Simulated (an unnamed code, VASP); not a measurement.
# MoSe2: VASP beside the unnamed code, part 2 of 2

Aim: how closely do two programs agree when they are given the same cell, functional and k mesh? The cell is taken from a series of runs on this material, whose earlier steps may have relaxed, scaled, displaced or heated it; both programs get it as it stands.

VASP 6.6.1 and the unnamed code.

So far: Starting point; the unnamed code: zone-centre phonons, PBEsol.

### 3. VASP: zone-centre phonons, PBEsol

Level of this step: PBEsol, no spin polarisation; plane waves and PAW (Mo_sv, Se) (VASP).

The same cell, functional, mesh and smearing now go to VASP, with its own data sets.

Lines of VASP's logs that name or quote its potential files are left out.

Input file INCAR:

```
SYSTEM = MoSe2
PREC = Accurate
ENCUT = 500
EDIFF = 1E-08
NELM = 120
ISMEAR = 1
SIGMA = 0.2
LREAL = .FALSE.
ALGO = Normal
GGA = PS
NBANDS = 19
LASPH = .TRUE.
LORBIT = 11
LWAVE = .FALSE.
LCHARG = .FALSE.
ISIF = 2
LDIPOL = .TRUE.
IDIPOL = 3
DIPOL = 0.5 0.5 0.334
LVHAR = .TRUE.
IBRION = 8
GGA_COMPAT = .FALSE.
NELMDL = -8
KPAR = 2
```

Input file POSCAR:

```
MoSe2
1.0
    3.1847176327      0.0000000000      0.0000000000
   -1.5923588163      2.7859054281      0.0000000000
    0.0000000000      0.0000000000     29.9272000000
Mo Se
1 2
Direct
    0.0000000000      0.0000000000      0.3341441899
    0.3322046640      0.6644093280      0.3920273100
    0.6677953360      0.3355906720      0.2762610698
```

Input file KPOINTS:

```
Automatic mesh
0
Gamma
15 15 1
0 0 0
```

The projector-augmented-wave data sets are Mo_sv and Se (PBE family, release 64).

The run is started by

```sh
> mpirun -np 2 vasp_std
```

Numbers of over 12 decimals in the logs are rounded to 6 here.

Log:

```text
[banner, memory and clock lines left out]
running    2 mpi-ranks, on    1 nodes
 distrk:  each k-point on    1 cores,    2 groups
 distr:  one band on    1 cores,    1 groups

 POSCAR found type information on POSCAR MoSe
 POSCAR found :  2 types and       3 ions
|                                                                             |
|               ----> ADVICE to this user running VASP <----                  |
|                                                                             |
|     You enforced a specific xc type in the INCAR file but a different       |
|     [... a line on the potential file left out ...]
|     I HOPE YOU KNOW WHAT YOU ARE DOING!                                     |
|                                                                             |

 LDA part: xc-table for (Slater+PW92), standard interpolation
 POSCAR, INCAR and KPOINTS ok, starting setup
 FFT: planning ... GRIDC
 FFT: planning ... GRID_SOFT
 FFT: planning ... GRID
 WAVECAR not read
 entering main loop
       N       E                     dE             d eps       ncg     rms          rms(c)
DAV:   1     0.143855533698E+03    0.14386E+03   -0.12559E+04  3456   0.994E+02
DAV:   2    -0.102752484155E+02   -0.15413E+03   -0.15109E+03  3524   0.208E+02
DAV:   3    -0.217722655376E+02   -0.11497E+02   -0.11383E+02  3318   0.523E+01
[... 8 lines left out ...]
DAV:  12    -0.208835288367E+02    0.32342E-03   -0.73769E-02  2765   0.159E+00    0.776E-01
DAV:  13    -0.208802602162E+02    0.32686E-02   -0.15079E-02  2708   0.751E-01    0.170E-01
DAV:  14    -0.208799764456E+02    0.28377E-03   -0.63729E-04  3195   0.153E-01    0.699E-02
[...]
DAV:  22    -0.208806190932E+02   -0.12861E-04   -0.33194E-07  2939   0.163E-03    0.474E-04
DAV:  23    -0.208806258583E+02   -0.67652E-05   -0.17085E-07  2695   0.102E-03    0.314E-04
DAV:  24    -0.208806292371E+02   -0.33787E-05   -0.69471E-08  2694   0.786E-04    0.180E-04
DAV:  25    -0.208806309527E+02   -0.17156E-05   -0.25010E-08  2686   0.400E-04    0.182E-04
DAV:  26    -0.208806314187E+02   -0.46601E-06   -0.42368E-09  2355   0.194E-04    0.548E-05
DAV:  27    -0.208806314975E+02   -0.78789E-07    0.51243E-10  2039   0.776E-05    0.178E-05
DAV:  28    -0.208806315219E+02   -0.24378E-07    0.72447E-10  1761   0.387E-05    0.152E-05
DAV:  29    -0.208806315280E+02   -0.61050E-08    0.83462E-10  1725   0.197E-05
   1 F= -.20880632E+02 E0= -.20881440E+02  d E =0.242647E-02
 Linear response reoptimize wavefunctions to high precision
DAV:   1    -0.208806315300E+02   -0.20077E-08    0.84645E-10  1902   0.109E-05
DAV:   2    -0.208806315299E+02    0.54570E-10    0.85744E-10  1630   0.340E-06
 Linear response DOF=           6
 Linear response progress:
  Degree of freedom:   1/  6
       N       E                     dE             d eps       ncg     rms          rms(c)
RMM:   1    -0.768378040488E+00   -0.76838E+00    0.38604E+00  2631   0.207E+01
RMM:   2    -0.566236718078E+00    0.20214E+00   -0.28897E-01  3670   0.370E+00    0.122E-01
RMM:   3    -0.566093889231E+00    0.14283E-03   -0.53575E-03  4788   0.493E-01    0.615E-02
RMM:   4    -0.565258751888E+00    0.83514E-03   -0.52007E-04  5315   0.147E-01    0.245E-02
RMM:   5    -0.565046638129E+00    0.21211E-03   -0.80436E-05  5460   0.463E-02    0.497E-03
RMM:   6    -0.565088232867E+00   -0.41595E-04   -0.12319E-05  5178   0.152E-02    0.263E-03
RMM:   7    -0.565102321833E+00   -0.14089E-04   -0.43840E-06  5142   0.662E-03    0.124E-03
RMM:   8    -0.565131133947E+00   -0.28812E-04   -0.65673E-07  4782   0.400E-03    0.499E-04
[...]
first order change of Fermi-energy   0.87550E-03
 force on displaced ion       1 direction 1 :  -9.154   0.000   0.000
 Linear response progress:
  Degree of freedom:   2/  6
       N       E                     dE             d eps       ncg     rms          rms(c)
RMM:   1    -0.770510055750E+00   -0.77051E+00    0.38314E+00  2598   0.208E+01
RMM:   2    -0.568073660623E+00    0.20244E+00   -0.28978E-01  3675   0.373E+00    0.121E-01
RMM:   3    -0.568024819977E+00    0.48841E-04   -0.63302E-03  4872   0.498E-01    0.614E-02
RMM:   4    -0.567134202186E+00    0.89062E-03   -0.47865E-04  5397   0.146E-01    0.245E-02
RMM:   5    -0.566938648719E+00    0.19555E-03   -0.84267E-05  5597   0.459E-02    0.637E-03
RMM:   6    -0.566963887970E+00   -0.25239E-04   -0.12580E-05  5196   0.159E-02    0.341E-03
RMM:   7    -0.566991082491E+00   -0.27195E-04   -0.61278E-06  4943   0.727E-03    0.124E-03
RMM:   8    -0.567004210602E+00   -0.13128E-04   -0.21151E-06  5198   0.330E-03    0.738E-04
RMM:   9    -0.567015297838E+00   -0.11087E-04   -0.14673E-06  4958   0.180E-03    0.194E-04
[...]
RMM:   7    -0.719398767755E+00   -0.18917E-03   -0.73255E-05  4822   0.351E-02    0.680E-03
RMM:   8    -0.719588203171E+00   -0.18944E-03   -0.21975E-05  5087   0.168E-02    0.425E-03
RMM:   9    -0.719694449075E+00   -0.10625E-03   -0.69975E-06  4583   0.935E-03    0.249E-03
RMM:  10    -0.719737970559E+00   -0.43521E-04   -0.12715E-06  4581   0.527E-03    0.141E-03
RMM:  11    -0.719787324211E+00   -0.49354E-04   -0.24791E-06  4441   0.532E-03    0.854E-04
RMM:  12    -0.719813053589E+00   -0.25729E-04   -0.27632E-06  4611   0.445E-03    0.427E-04
RMM:  13    -0.719811937918E+00    0.11157E-05    0.74088E-07  5065   0.134E-03    0.256E-04
RMM:  14    -0.719802233813E+00    0.97041E-05   -0.57561E-07  4624   0.128E-03    0.154E-04
[...]
RMM:  18    -0.719783000950E+00    0.30844E-05   -0.10356E-07  4763   0.139E-04    0.941E-06
RMM:  19    -0.719782711478E+00    0.28947E-06    0.38306E-08  4871   0.582E-05    0.801E-06
RMM:  20    -0.719782735613E+00   -0.24135E-07    0.79561E-09  4776   0.318E-05    0.298E-06
RMM:  21    -0.719783100934E+00   -0.36532E-06    0.14657E-08  4725   0.214E-05    0.238E-06
RMM:  22    -0.719783425417E+00   -0.32448E-06    0.83515E-10  4773   0.136E-05    0.182E-06
RMM:  23    -0.719783742023E+00   -0.31661E-06    0.13042E-09  4453   0.120E-05    0.683E-07
RMM:  24    -0.719783802484E+00   -0.60462E-07    0.15601E-08  4355   0.804E-06    0.338E-07
RMM:  25    -0.719783824963E+00   -0.22479E-07    0.13541E-08  4100   0.714E-06    0.964E-08
 first order change of Fermi-energy   0.35937E+00
 force on displaced ion       1 direction 3 :   0.000   0.123 -51.704
 Linear response progress:
  Degree of freedom:   4/  6
       N       E                     dE             d eps       ncg     rms          rms(c)
RMM:   1    -0.735025223085E-01   -0.73503E-01   -0.21103E-02 10501   0.128E+00
RMM:   2    -0.674519968710E-01    0.60505E-02   -0.70296E-03  7156   0.389E-01    0.796E-02
RMM:   3    -0.676225652053E-01   -0.17057E-03   -0.52308E-04  7362   0.752E-02    0.472E-02
RMM:   4    -0.677885980818E-01   -0.16603E-03   -0.61545E-05  7409   0.403E-02    0.557E-03
RMM:   5    -0.677638416436E-01    0.24756E-04   -0.39506E-06  7700   0.906E-03    0.225E-03
RMM:   6    -0.677566683756E-01    0.71733E-05   -0.85050E-07  8055   0.318E-03    0.992E-04
RMM:   7    -0.677568350900E-01   -0.16671E-06    0.22670E-07  7258   0.959E-04    0.593E-04
RMM:   8    -0.677581839154E-01   -0.13488E-05   -0.62427E-08  7406   0.535E-04    0.992E-05
RMM:   9    -0.677581390790E-01    0.44836E-07   -0.34382E-08  8468   0.141E-04    0.395E-05
RMM:  10    -0.677581461787E-01   -0.70997E-08    0.18564E-08  7788   0.348E-05    0.189E-05
 first order change of Fermi-energy  -0.45074E-03
 force on displaced ion       2 direction 1 :  -5.862   0.006   0.000
 Linear response progress:
  Degree of freedom:   5/  6
       N       E                     dE             d eps       ncg     rms          rms(c)
RMM:   1    -0.741004809126E-01   -0.74100E-01   -0.22135E-02  5907   0.129E+00
RMM:   2    -0.678551590011E-01    0.62453E-02   -0.71791E-03  3998   0.392E-01    0.803E-02
RMM:   3    -0.680229327422E-01   -0.16777E-03   -0.55301E-04  4168   0.761E-02    0.477E-02
[... 5 lines left out ...]
RMM:   9    -0.681626704947E-01    0.85225E-07    0.93803E-08  4558   0.207E-04    0.624E-05
RMM:  10    -0.681624698897E-01    0.20061E-06    0.26363E-08  4312   0.739E-05    0.233E-05
RMM:  11    -0.681625486761E-01   -0.78786E-07   -0.34380E-09  4361   0.344E-05    0.501E-06
RMM:  12    -0.681625514106E-01   -0.27345E-08   -0.21129E-10  4592   0.113E-05    0.178E-06
 first order change of Fermi-energy   0.16218E-01
 force on displaced ion       2 direction 2 :  -0.000  -5.740   0.064
 Linear response progress:
  Degree of freedom:   6/  6
       N       E                     dE             d eps       ncg     rms          rms(c)
RMM:   1    -0.183555027682E+00   -0.18356E+00   -0.15866E-01  6318   0.204E+00
RMM:   2    -0.131425063921E+00    0.52130E-01   -0.20808E-02  4164   0.741E-01    0.344E-01
RMM:   3    -0.127536740304E+00    0.38883E-02   -0.26780E-02  4287   0.507E-01    0.302E-01
[... 8 lines left out ...]
RMM:  12    -0.123901167615E+00   -0.89245E-05   -0.86120E-07  4157   0.122E-03    0.275E-04
RMM:  13    -0.123902484664E+00   -0.13170E-05   -0.98876E-07  4493   0.131E-03    0.140E-04
RMM:  14    -0.123901689736E+00    0.79493E-06   -0.40746E-07  4342   0.486E-04    0.676E-05
[...]
RMM:  18    -0.123896886733E+00    0.40679E-06   -0.46602E-07  4272   0.480E-05    0.480E-06
RMM:  19    -0.123896744348E+00    0.14239E-06   -0.48936E-07  4253   0.284E-05    0.265E-06
RMM:  20    -0.123896756398E+00   -0.12050E-07   -0.50004E-07  3994   0.132E-05    0.146E-06
RMM:  21    -0.123896848427E+00   -0.92029E-07   -0.50376E-07  3972   0.835E-06    0.124E-06
RMM:  22    -0.123896959981E+00   -0.11155E-06   -0.50054E-07  3839   0.628E-06    0.122E-06
RMM:  23    -0.123897044293E+00   -0.84312E-07   -0.48900E-07  3813   0.512E-06    0.475E-07
RMM:  24    -0.123897085800E+00   -0.41507E-07   -0.49030E-07  3574   0.433E-06    0.261E-07
RMM:  25    -0.123897085895E+00   -0.94734E-10   -0.48506E-07  3183   0.368E-06    0.804E-08
 first order change of Fermi-energy  -0.38698E+00
 force on displaced ion       2 direction 3 :   0.000   0.065  -5.615
 Linear response finished
```

OUTCAR, selected parts (step 3):

```text
ion  position               nearest neighbor table
   1  0.000  0.000  0.334-   2 2.53   3 2.53   3 2.53   2 2.53   3 2.54   2 2.54
   2  0.332  0.664  0.392-   1 2.53   1 2.53   1 2.54
   3  0.668  0.336  0.276-   1 2.53   1 2.53   1 2.54

  LATTYP: Found a base centered orthorhombic cell.
 ALAT       =     3.1847176327
 B/A-ratio  =     1.7495462703
 C/A-ratio  =     9.3971282392

 Subroutine GETGRP returns: Found  4 space group operations
 (whereof  2 operations were pure point group operations)

The static configuration has the point symmetry C_1h.
 The point group associated with its full space group is C_2h.

 Found     64 irreducible k-points:

   k-points           NKPTS =     64   k-points in BZ     NKDIM =     64   number of bands    NBANDS=     19

   dimension x,y,z NGX =    24 NGY =   24 NGZ =  224
   dimension x,y,z NGXF=    48 NGYF=   48 NGZF=  448

   ENCUT  =  500.0 eV  36.75 Ry    6.06 a.u.   5.81  5.85 54.56*2*pi/ulx,y,z

   NELECT =      26.0000    total number of electrons

 k-points in reciprocal lattice and weights: Automatic mesh
   0.00000000  0.00000000  0.00000000       0.004
   0.06666667  0.00000000  0.00000000       0.018
   0.13333333  0.00000000  0.00000000       0.018
   0.20000000 -0.00000000  0.00000000       0.018
   0.26666667  0.00000000  0.00000000       0.018
   0.33333333  0.00000000  0.00000000       0.018
   0.40000000  0.00000000  0.00000000       0.018
   0.46666667 -0.00000000  0.00000000       0.018
   0.00000000  0.06666667  0.00000000       0.009
[...]
0.00000000  0.46666667  0.00000000       0.009
   0.06666667  0.46666667  0.00000000       0.009

 dipolmoment           0.000000      0.000000      0.000000 electrons x Angstroem

 average (electrostatic) potential at core
       1 -84.0260       2 -60.7410       3 -60.7410

  Total        0.7821036      0.1010943      0.1496393      0.0000000     -0.0013607     -0.0000000
  in kB        4.7192338      0.6100055      0.9029272      0.0000000     -0.0082103     -0.0000000
  external PRESSURE =       2.0773888 kB  Pullay stress =       0.0000000 kB

  energy-cutoff  :      500.00
  volume of cell :      265.52
      direct lattice vectors                 reciprocal lattice vectors
     3.184717633  0.000000000  0.000000000     0.313999580  0.179474865  0.000000000
    -1.592358816  2.785905428  0.000000000     0.000000000  0.358949730  0.000000000
     0.000000000  0.000000000 29.927200000     0.000000000  0.000000000  0.033414419

 POSITION                                       TOTAL-FORCE (eV/Angst)
 -----------------------------------------------------------------------------------
      0.00000      0.00000     10.00000         0.000000      0.000000      0.000000
      0.00000      1.85098     11.73228        -0.000000     -0.000331      0.045493
      1.59236      0.93492      8.26772         0.000000      0.000331     -0.045493
 -----------------------------------------------------------------------------------
    total drift:                                0.000000     -0.000001     -0.000015

 Eigenvectors and eigenvalues of the dynamical matrix
 ----------------------------------------------------

   1 f  =   11.999954 THz    75.397936 2PiTHz  400.275386 cm-1    49.627800 meV
             X         Y         Z           dx          dy          dz
      0.000000  0.000000 10.000000     0.000000    0.003466   -0.962753
      0.000000  1.850982 11.732280    -0.000000   -0.001999    0.191162
      1.592359  0.934924  8.267720    -0.000000   -0.001999    0.191162

   2 f  =    6.824450 THz    42.879281 2PiTHz  227.639136 cm-1    28.223643 meV
             X         Y         Z           dx          dy          dz
      0.000000  0.000000 10.000000     0.000000   -0.000000    0.000000
      0.000000  1.850982 11.732280     0.000000    0.005449   -0.707086
      1.592359  0.934924  8.267720    -0.000000   -0.005449    0.707086

   3 f  =    6.126373 THz    38.493135 2PiTHz  204.353798 cm-1    25.336630 meV
             X         Y         Z           dx          dy          dz
      0.000000  0.000000 10.000000     0.788225    0.000000    0.000000
      0.000000  1.850982 11.732280    -0.435145   -0.000000    0.000000
      1.592359  0.934924  8.267720    -0.435145   -0.000000    0.000000

   4 f  =    6.004742 THz    37.728905 2PiTHz  200.296623 cm-1    24.833605 meV
             X         Y         Z           dx          dy          dz
      0.000000  0.000000 10.000000    -0.000000    0.788564    0.005231
      0.000000  1.850982 11.732280     0.000000   -0.434819    0.001476
      1.592359  0.934924  8.267720     0.000000   -0.434819    0.001476

   5 f  =    4.698252 THz    29.519985 2PiTHz  156.716802 cm-1    19.430398 meV
             X         Y         Z           dx          dy          dz
      0.000000  0.000000 10.000000     0.000000    0.000000   -0.000000
      0.000000  1.850982 11.732280    -0.707107   -0.000000   -0.000000
      1.592359  0.934924  8.267720     0.707107    0.000000    0.000000

   6 f  =    4.679269 THz    29.400714 2PiTHz  156.083613 cm-1    19.351893 meV
             X         Y         Z           dx          dy          dz
      0.000000  0.000000 10.000000    -0.000000    0.000000    0.000000
      0.000000  1.850982 11.732280    -0.000000    0.707086    0.005449
      1.592359  0.934924  8.267720     0.000000   -0.707086   -0.005449

   7 f/i=    0.001381 THz     0.008678 2PiTHz    0.046068 cm-1     0.005712 meV
             X         Y         Z           dx          dy          dz
      0.000000  0.000000 10.000000     0.000000    0.614937   -0.000159
      0.000000  1.850982 11.732280     0.000000    0.557607   -0.000144
      1.592359  0.934924  8.267720     0.000000    0.557607   -0.000144

   8 f/i=    0.004906 THz     0.030825 2PiTHz    0.163647 cm-1     0.020290 meV
             X         Y         Z           dx          dy          dz
      0.000000  0.000000 10.000000     0.615387   -0.000000    0.000000
      0.000000  1.850982 11.732280     0.557359   -0.000000    0.000000
      1.592359  0.934924  8.267720     0.557359   -0.000000    0.000000

   9 f/i=    4.909252 THz    30.845738 2PiTHz  163.755011 cm-1    20.303025 meV
             X         Y         Z           dx          dy          dz
      0.000000  0.000000 10.000000     0.000000    0.002553   -0.270330
      0.000000  1.850982 11.732280    -0.000000   -0.001622   -0.680775
      1.592359  0.934924  8.267720    -0.000000   -0.001622   -0.680775

 ELASTIC MODULI CONTR FROM IONIC RELAXATION (kBar)
 Direction    XX          YY          ZZ          XY          YZ          ZX
 --------------------------------------------------------------------------------
 XX        -144.4600    -79.7773   -254.2461     -0.0000     92.4927      0.0000
 YY         -79.7773   -146.3390   -257.5694     -0.0000    -89.4400     -0.0000
 ZZ        -254.2461   -257.5694   -581.6762     -0.0000      1.8223      0.0000
 XY          -0.0000     -0.0000     -0.0000    -34.1026     -0.0000     88.8171
 YZ          92.4927    -89.4400      1.8223     -0.0000   -252.2686     -0.0000
 ZX           0.0000     -0.0000      0.0000     88.8171     -0.0000   -231.3161
 --------------------------------------------------------------------------------

 vacuum level on the upper side and lower side of the slab         2.585         2.585
```

This run has no spin polarisation, so a moment on Mo, if there is one, isn't seen. Energies printed during the response cycles are not total energies of the cell. The PAW data sets were made with PBE, which is usual practice but a small mismatch for other functionals.

### 4. Side by side

Known differences besides the potentials themselves: the unnamed code cuts the interaction across the vacuum, VASP repeats the sheet with a dipole correction (LDIPOL); the data sets hold 46 valence electrons in the unnamed code (on its PAW soft_1 files) and 26 in VASP; the cutoff is 420 eV in the unnamed code and 500 eV in VASP; the unnamed code makes its cores anew for this functional, VASP keeps those of its PBE data sets. Total energies have different zeros and are not compared.

The two programs side by side:

| quantity | unnamed code | VASP | difference |
| --- | --- | --- | --- |
| frequency 1 of the sorted lists (cm⁻¹) | 0.0 | -163.8 | +163.8 |

That frequency is where the two lists differ most. Here are all the zone-centre modes by rising frequency (cm⁻¹; imaginary ones negative). Three are rigid translations and should lie at zero:

```
program                                                        modes
 unnamed     0.0, 0.0, 0.0, 155.8, 156.4, 199.8, 204.0, 226.6, 298.5
   VASP  -163.8, -0.2, 0.0, 156.1, 156.7, 200.3, 204.4, 227.6, 400.3
```

Not compared: the zone-centre modes one by one (VASP has an acoustic mode far from zero). Where the cell holds vacuum, a pressure given here is an average over it and none of the material.

### 5. Results

```json
{"difference in frequency 1 of the sorted lists (zone-centre phonons, PBEsol)": "164 cm⁻¹"}
```

What this shows: The difference in frequency 1 of the sorted lists is 164 cm⁻¹ (zone-centre phonons, PBEsol). The data sets hold unlike numbers of valence electrons (46 in the unnamed code and 26 in VASP), so part of the differences may come from the potentials. What causes the difference of the zone-centre phonons, PBEsol pair stays open here. How closely two codes agree says nothing of how well the functional describes the real material.

### Rerun: the dipole correction in a response run

The input of VASP's phonon run in step 3 combines linear response (IBRION = 8) with the dipole correction (LDIPOL). VASP doesn't warn of that, but in this version the combination can spoil the modes that move atoms along the normal. The modes show it: a free slab can be moved in any direction at no cost, so three of them must be zero, yet only two lie within 10 cm⁻¹ of zero.

The rerun leaves the dipole correction out. Changes to INCAR:

```diff
-LDIPOL = .TRUE.
-IDIPOL = 3
-DIPOL = 0.5 0.5 0.334
-LVHAR = .TRUE.
-KPAR = 2
+KPAR = 8
```

KPAR shares the k points among the ranks. The runs side by side:

| run | LDIPOL |
| --- | --- |
| first run | on |
| rerun | off |
| finite displacements | on |

The modes in cm⁻¹, with imaginary ones negative and each column sorted, so that a row need not be the same vibration throughout:

| no. | first run | rerun | finite displacements | unnamed code, unchanged |
| --- | --- | --- | --- | --- |
| 1 | -163.8 | -0.2 | -0.1 | 0.0 |
| 2 | -0.2 | -0.1 | 0.0 | 0.0 |
| 3 | 0.0 | 0.0 | 0.0 | 0.0 |
| 4 | 156.1 | 156.1 | 156.1 | 155.8 |
| 5 | 156.7 | 156.7 | 156.7 | 156.4 |
| 6 | 200.3 | 200.3 | 200.4 | 199.8 |
| 7 | 204.4 | 204.3 | 204.5 | 204.0 |
| 8 | 227.6 | 227.5 | 227.5 | 226.6 |
| 9 | 400.3 | 300.0 | 300.0 | 298.5 |

Finite displacements (IBRION = 6) are an independent check, and do work with the dipole correction. Row by row, the rerun and that check differ by at most 0.2 cm⁻¹. The first run was on 2 MPI ranks of Intel Xeon Platinum 8488C (Sapphire Rapids), shared host. The new runs used another build of VASP 6.6.1, on 8 MPI ranks of AMD EPYC (Zen 4) in a virtual machine, shared host.

Row by row, the first run and the rerun differ most at no. 1 (-163.8 against -0.2 cm⁻¹) and no. 9 (400.3 against 300.0 cm⁻¹). Row by row, the rerun and the unnamed code differ by at most 1.6 cm⁻¹. These values supersede the first ones. Other numbers and conclusions above still rest on the first settings, and may be off too.

[Lines on the potential files, build, host, timing and source positions are cut from VASP's logs without a mark.]

[Logs are printed without paths, hosts, clocks, repeated set-up lines and the standing remarks that a program may print on its own settings, such as how far it seeks lower states.]

[Hosts, paths, dates, database ids (printed as entryN), source tags and the programs' standing remarks are cut or masked in the printed files.]

[VASP runs that did not converge can be left out without a line of their own.]
